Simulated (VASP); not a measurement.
# Mesh, vacuum, cutoff and functional for Sr(110), part 2 of 5

Aim: find which settings matter for a slab model of Sr(110), and what they cost.

VASP 6.6.1, plane waves and PAW; the level of theory is named at each step.

So far, highest filled level below the vacuum (eV): step 2 (the base run) 2.57.

### 3. Another mesh, mesh points along a 1, k-mesh 1×2×1

Level of this step: PBEsol; plane waves and PAW (Sr_sv) (VASP).

The mesh decides how well the Fermi level or the band edge is found.

Contents of INCAR:

```
SYSTEM = Sr
PREC = Normal
ENCUT = 350
EDIFF = 1E-06
NELM = 120
ISMEAR = 1
SIGMA = 0.1
LREAL = .FALSE.
ALGO = Normal
GGA = PS
NBANDS = 43
LORBIT = 11
LWAVE = .FALSE.
LCHARG = .FALSE.
NCORE = 4
IDIPOL = 3
LDIPOL = .TRUE.
DIPOL = 0.5 0.5 0.5
LVHAR = .TRUE.
LVACPOTAV = .TRUE.
```

Contents of POSCAR:

```
Sr
1.0
    6.0800000000      0.0000000000      0.0000000000
    0.0000000000      4.2992092296      0.0000000000
    0.0000000000      0.0000000000     30.8976276888
Sr
7
Direct
    0.0000000000      0.0000000000      0.2912844989
    0.5000000000      0.5000000000      0.3608563326
    0.0000000000      0.0000000000      0.4304281663
    0.5000000000      0.5000000000      0.5000000000
    0.0000000000      0.0000000000      0.5695718337
    0.5000000000      0.5000000000      0.6391436674
    0.0000000000      0.0000000000      0.7087155011
```

Contents of KPOINTS:

```
Automatic mesh
0
Gamma
1 2 1
0 0 0
```

PAW data sets: Sr_sv (PBE family, release 64).

On the command line:

```sh
$ mpirun -np 4 vasp_std
```

Log:

```text
[banner, memory and clock lines left out]
running    4 mpi-ranks, on    1 nodes
 distrk:  each k-point on    4 cores,    1 groups
 distr:  one band on    4 cores,    1 groups

 POSCAR found type information on POSCAR Sr
 POSCAR found :  1 types and       7 ions
 [... a notice as in an earlier step ...]

 LDA part: xc-table for (Slater+PW92), standard interpolation
 POSCAR, INCAR and KPOINTS ok, starting setup
 FFT: planning ... GRIDC
 FFT: planning ... GRID_SOFT
 FFT: planning ... GRID
 WAVECAR not read
 entering main loop
       N       E                     dE             d eps       ncg     rms          rms(c)
DAV:   1     0.329658656546E+03    0.32966E+03   -0.27807E+04   252   0.923E+02
DAV:   2     0.278356177843E+02   -0.30182E+03   -0.29868E+03   194   0.247E+02
DAV:   3    -0.873129637072E+01   -0.36567E+02   -0.36392E+02   245   0.507E+01
DAV:   4    -0.129873522351E+02   -0.42561E+01   -0.42400E+01   288   0.187E+01
DAV:   5    -0.132451318159E+02   -0.25778E+00   -0.25744E+00   280   0.377E+00    0.282E+01
DAV:   6    -0.126192825875E+02    0.62585E+00   -0.55716E+00   224   0.491E+00    0.132E+01
DAV:   7    -0.125969922334E+02    0.22290E-01   -0.53197E+00   224   0.412E+00    0.694E+00
DAV:   8    -0.123758265365E+02    0.22117E+00   -0.11744E+00   256   0.245E+00    0.248E+00
DAV:   9    -0.123824585499E+02   -0.66320E-02   -0.25365E-01   232   0.825E-01    0.139E+00
DAV:  10    -0.123845538979E+02   -0.20953E-02   -0.21005E-02   224   0.332E-01    0.724E-01
DAV:  11    -0.123866396771E+02   -0.20858E-02   -0.47683E-03   232   0.192E-01    0.239E-01
DAV:  12    -0.123870466947E+02   -0.40702E-03   -0.11055E-03   256   0.782E-02    0.134E-01
DAV:  13    -0.123877270527E+02   -0.68036E-03   -0.28820E-04   216   0.341E-02    0.839E-02
DAV:  14    -0.123883115706E+02   -0.58452E-03   -0.34005E-04   232   0.278E-02    0.275E-02
DAV:  15    -0.123886201999E+02   -0.30863E-03   -0.11212E-04   224   0.155E-02    0.144E-02
DAV:  16    -0.123888284012E+02   -0.20820E-03   -0.12009E-04   176   0.147E-02    0.194E-02
DAV:  17    -0.123888632695E+02   -0.34868E-04   -0.29784E-05   184   0.695E-03    0.128E-02
DAV:  18    -0.123888787764E+02   -0.15507E-04   -0.58402E-06   200   0.521E-03    0.585E-03
DAV:  19    -0.123888935716E+02   -0.14795E-04   -0.26820E-06   144   0.331E-03    0.486E-03
DAV:  20    -0.123889024713E+02   -0.88997E-05   -0.13871E-06   136   0.241E-03    0.255E-03
DAV:  21    -0.123889073052E+02   -0.48339E-05   -0.75037E-07   144   0.146E-03    0.122E-03
DAV:  22    -0.123889090597E+02   -0.17545E-05   -0.89651E-07   136   0.125E-03    0.794E-04
DAV:  23    -0.123889099238E+02   -0.86406E-06   -0.95926E-08   104   0.611E-04
 [... a notice as in an earlier step ...]

   1 F= -.12388910E+02 E0= -.12381718E+02  d E =-.215746E-01
```

Wall time 22 s (4 MPI ranks of AMD EPYC 7R43, shared host); peak memory 0.54 GiB; 84 s of CPU time.

Parts of OUTCAR (step 3):

```text
The static configuration has the point symmetry D_2h.

 Found      2 irreducible k-points:

   k-points           NKPTS =      2   k-points in BZ     NKDIM =      2   number of bands    NBANDS=     43

   NELECT =      70.0000    total number of electrons

 dipolmoment           0.000000      0.000000      0.000000 electrons x Angstroem

 E-fermi :  -0.6341

 k-point     1 :       0.0000    0.0000    0.0000
  band No.  band energies     occupation
    ...
     32      -2.1507      2.00000
     33      -1.3101      2.00000
     34      -1.0656      2.00000
     35      -0.6631      1.46819
     36      -0.6052      0.53185
     37      -0.3143     -0.00006
     38      -0.1412     -0.00000
     39       0.1963     -0.00000
     40       0.1984     -0.00000
     41       0.3334     -0.00000
    ...

 k-point     2 :       0.0000    0.5000    0.0000
  band No.  band energies     occupation
    ...
     31      -1.5554      2.00000
     32      -1.5125      2.00000
     33      -1.3345      2.00000
     34      -1.0331      2.00000
     35      -0.9748      2.00002
     36      -0.1987     -0.00000
     37      -0.1850     -0.00000
     38      -0.0531     -0.00000
     39      -0.0514     -0.00000
     40      -0.0259     -0.00000
    ...

  Total      -15.8432041      1.8439301     -2.0163554     -0.0000000      0.0000000      0.0000000
  in kB      -31.4294154      3.6579498     -4.0000034     -0.0000000      0.0000000      0.0000000
  external PRESSURE =     -10.5904897 kB  Pullay stress =       0.0000000 kB

 POSITION                                       TOTAL-FORCE (eV/Angst)
 -----------------------------------------------------------------------------------
      0.00000      0.00000      9.00000         0.000000      0.000000      0.120086
      3.04000      2.14960     11.14960         0.000000      0.000000      0.108335
      0.00000      0.00000     13.29921        -0.000000     -0.000000     -0.116789
      3.04000      2.14960     15.44881         0.000000      0.000000      0.000000
      0.00000      0.00000     17.59842         0.000000      0.000000      0.116789
      3.04000      2.14960     19.74802         0.000000      0.000000     -0.108335
      0.00000      0.00000     21.89763        -0.000000     -0.000000     -0.120086
 -----------------------------------------------------------------------------------
    total drift:                                0.000000      0.000000      0.000000

  FREE ENERGIE OF THE ION-ELECTRON SYSTEM (eV)
  ---------------------------------------------------
  free  energy   TOTEN  =       -12.3889099238 eV

  energy  without entropy=      -12.3673353087  energy(sigma->0) =      -12.38171839

 vacuum level on the upper side and lower side of the slab         2.066         2.066

 total charge
# of ion       s       p       d       tot
------------------------------------------
    1        2.081   5.645   0.110   7.837
    2        2.056   5.667   0.156   7.878
    3        2.059   5.668   0.149   7.876
    4        2.060   5.666   0.149   7.875
    5        2.059   5.668   0.149   7.876
    6        2.056   5.667   0.156   7.878
    7        2.081   5.645   0.110   7.837
--------------------------------------------------
tot         14.452  39.627   0.978  55.058

[... 6 parts as in an earlier step ...]

[... 2 further parts left out ...]
```

Numbers from this step:

- electronic cycles: 23
- free energy (TOTEN): -12.39 eV
- energy at zero smearing: -12.38 eV
- Fermi energy: -0.6341 eV
- vacuum levels: 2.066, 2.066 eV
- work functions of the upper and lower face: 2.700, 2.700 eV
- highest filled level below the vacuum: 2.700 eV

Force by atom:

| atom | x (eV/Å) | y (eV/Å) | z (eV/Å) | size |
| --- | --- | --- | --- | --- |
| Sr1 | 0.000 | 0.000 | 0.120 | 0.120 |
| Sr2 | 0.000 | 0.000 | 0.108 | 0.108 |
| Sr3 | 0.000 | 0.000 | -0.117 | 0.117 |
| Sr4 | 0.000 | 0.000 | 0.000 | 0.000 |
| Sr5 | 0.000 | 0.000 | 0.117 | 0.117 |
| Sr6 | 0.000 | 0.000 | -0.108 | 0.108 |
| Sr7 | 0.000 | 0.000 | -0.120 | 0.120 |

Against the base run its depth below the vacuum changes by +0.13 eV and the energy by -152.6 meV an atom.

A spacing of under 0.3 eV between levels on this mesh is not given as a gap, since the run was smeared as a metal.

### 4. Another mesh, mesh points along a 2, k-mesh 2×4×1

INCAR is that of step 3.

POSCAR is that of step 3.

Contents of KPOINTS:

```
Automatic mesh
0
Gamma
2 4 1
0 0 0
```

On the command line:

```sh
$ mpirun -np 4 vasp_std
```

Log:

```text
[... set-up lines as in an earlier step ...]
 entering main loop
       N       E                     dE             d eps       ncg     rms          rms(c)
DAV:   1     0.312200108528E+03    0.31220E+03   -0.27962E+04   796   0.924E+02
DAV:   2     0.287124359569E+02   -0.28349E+03   -0.27932E+03   582   0.237E+02
DAV:   3    -0.751186153015E+01   -0.36224E+02   -0.35917E+02   725   0.480E+01
DAV:   4    -0.123048874694E+02   -0.47930E+01   -0.47614E+01   880   0.190E+01
[...]
DAV:  26    -0.114405767417E+02   -0.18895E-05   -0.29658E-07   351   0.668E-04    0.459E-04
DAV:  27    -0.114405778702E+02   -0.11285E-05   -0.41445E-08   303   0.436E-04    0.287E-04
DAV:  28    -0.114405786797E+02   -0.80958E-06   -0.30090E-08   303   0.342E-04
 [... a notice as in an earlier step ...]

   1 F= -.11440579E+02 E0= -.11430854E+02  d E =-.291743E-01
```

Wall time 63 s (4 MPI ranks); peak memory 0.53 GiB; 4.1 min of CPU time.

From OUTCAR (step 4):

```text
  Total       -4.4935424     -1.6869210     -1.8353012     -0.0000000      0.0000000      0.0000000
  in kB       -8.9141951     -3.3464785     -3.6408319     -0.0000000      0.0000000      0.0000000
  external PRESSURE =      -5.3005018 kB  Pullay stress =       0.0000000 kB

 POSITION                                       TOTAL-FORCE (eV/Angst)
 -----------------------------------------------------------------------------------
      0.00000      0.00000      9.00000        -0.000000      0.000000      0.128181
      3.04000      2.14960     11.14960         0.000000     -0.000000      0.059309
      0.00000      0.00000     13.29921         0.000000     -0.000000     -0.085126
      3.04000      2.14960     15.44881        -0.000000     -0.000000      0.000000
      0.00000      0.00000     17.59842        -0.000000      0.000000      0.085126
      3.04000      2.14960     19.74802        -0.000000      0.000000     -0.059309
      0.00000      0.00000     21.89763        -0.000000     -0.000000     -0.128181
 -----------------------------------------------------------------------------------
    total drift:                                0.000000      0.000000      0.000000

  FREE ENERGIE OF THE ION-ELECTRON SYSTEM (eV)
  ---------------------------------------------------
  free  energy   TOTEN  =       -11.4405786797 eV

  energy  without entropy=      -11.4114043384  energy(sigma->0) =      -11.43085390

[... 1 part as in an earlier step ...]

[... 2 further parts left out ...]
[key lines of the parts left out:]
E-fermi :  -0.5312
```

Against the base run its depth below the vacuum changes by +0.01 eV and the energy by -16.8 meV an atom.

### 5. Another mesh, mesh points along a 6, k-mesh 6×9×1

INCAR, as its differences from that of step 4:

```diff
@@ -14,3 +14,3 @@
 LCHARG = .FALSE.
-NCORE = 4
+KPAR = 4
 IDIPOL = 3
```

POSCAR is that of step 4.

Contents of KPOINTS:

```
Automatic mesh
0
Gamma
6 9 1
0 0 0
```

On the command line:

```sh
$ mpirun -np 4 vasp_std
```

Log:

```text
[banner, memory and clock lines left out]
running    4 mpi-ranks, on    1 nodes
[...]
[... a notice as in an earlier step ...]

 LDA part: xc-table for (Slater+PW92), standard interpolation
 POSCAR, INCAR and KPOINTS ok, starting setup
[...]
entering main loop
       N       E                     dE             d eps       ncg     rms          rms(c)
DAV:   1     0.350937326361E+03    0.35094E+03   -0.27401E+04  2488   0.920E+02
DAV:   2     0.314115222195E+02   -0.31953E+03   -0.31546E+03  1948   0.250E+02
DAV:   3    -0.707486794353E+01   -0.38486E+02   -0.38174E+02  2397   0.522E+01
DAV:   4    -0.121536411837E+02   -0.50788E+01   -0.50482E+01  2864   0.197E+01
[...]
DAV:  27    -0.113268596839E+02   -0.16009E-05   -0.71756E-08  1109   0.551E-04    0.377E-04
DAV:  28    -0.113268607476E+02   -0.10638E-05   -0.38522E-08  1082   0.308E-04    0.237E-04
DAV:  29    -0.113268612237E+02   -0.47605E-06   -0.38547E-08  1047   0.238E-04
 [... a notice as in an earlier step ...]

   1 F= -.11326861E+02 E0= -.11325494E+02  d E =-.410154E-02
```

It took 2.8 min on 4 MPI ranks; peak memory 1.8 GiB.

OUTCAR, selected parts (step 5):

```text
  Total       -3.3055658     -1.7518994     -2.2308283      0.0000000      0.0000000      0.0000000
  in kB       -6.5575120     -3.4753812     -4.4254704      0.0000000      0.0000000      0.0000000
  external PRESSURE =      -4.8194545 kB  Pullay stress =       0.0000000 kB

 POSITION                                       TOTAL-FORCE (eV/Angst)
 -----------------------------------------------------------------------------------
      0.00000      0.00000      9.00000         0.000000      0.000000      0.152660
      3.04000      2.14960     11.14960        -0.000000      0.000000      0.054818
      0.00000      0.00000     13.29921        -0.000000     -0.000000     -0.057516
      3.04000      2.14960     15.44881        -0.000000     -0.000000      0.000000
      0.00000      0.00000     17.59842        -0.000000     -0.000000      0.057516
      3.04000      2.14960     19.74802         0.000000     -0.000000     -0.054818
      0.00000      0.00000     21.89763        -0.000000     -0.000000     -0.152660
 -----------------------------------------------------------------------------------
    total drift:                                0.000000      0.000000      0.000000

  FREE ENERGIE OF THE ION-ELECTRON SYSTEM (eV)
  ---------------------------------------------------
  free  energy   TOTEN  =       -11.3268612237 eV

  energy  without entropy=      -11.3227596824  energy(sigma->0) =      -11.32549404

[... 1 part as in an earlier step ...]

[... 2 further parts left out ...]
[key lines of the parts left out:]
E-fermi :  -0.5338
```

Against the base run its depth below the vacuum changes by -0.01 eV and the energy by -1.7 meV an atom.

### 6. Comparing the runs

Times are for 4 MPI ranks of AMD EPYC 7R43, shared host. The series side by side:

| no. | mesh points along a | highest filled level below the vacuum (eV) | energy at zero smearing (eV) | time | memory (GiB) |
| --- | --- | --- | --- | --- | --- |
| 1 | 1 | 2.700 | -12.38 | 22 s | 0.54 |
| 2 | 2 | 2.582 | -11.43 | 63 s | 0.53 |
| 3 | 6 | 2.561 | -11.33 | 2.8 min | 1.8 |

[end of part 2 of 5]

[Lines on the potential files, build, host, timing and source positions are cut from VASP's logs without a mark.]

[Logs are printed without paths, hosts, clocks, repeated set-up lines and the standing remarks that a program may print on its own settings, such as how far it seeks lower states.]

[Hosts, paths, dates, database ids (printed as entryN), source tags and the programs' standing remarks are cut or masked in the printed files.]

[Runs that stopped without an error message from VASP are left out.]

[In band tables of VASP the shares of atoms and orbitals are scaled to a sum of 1 inside the atoms' spheres.]
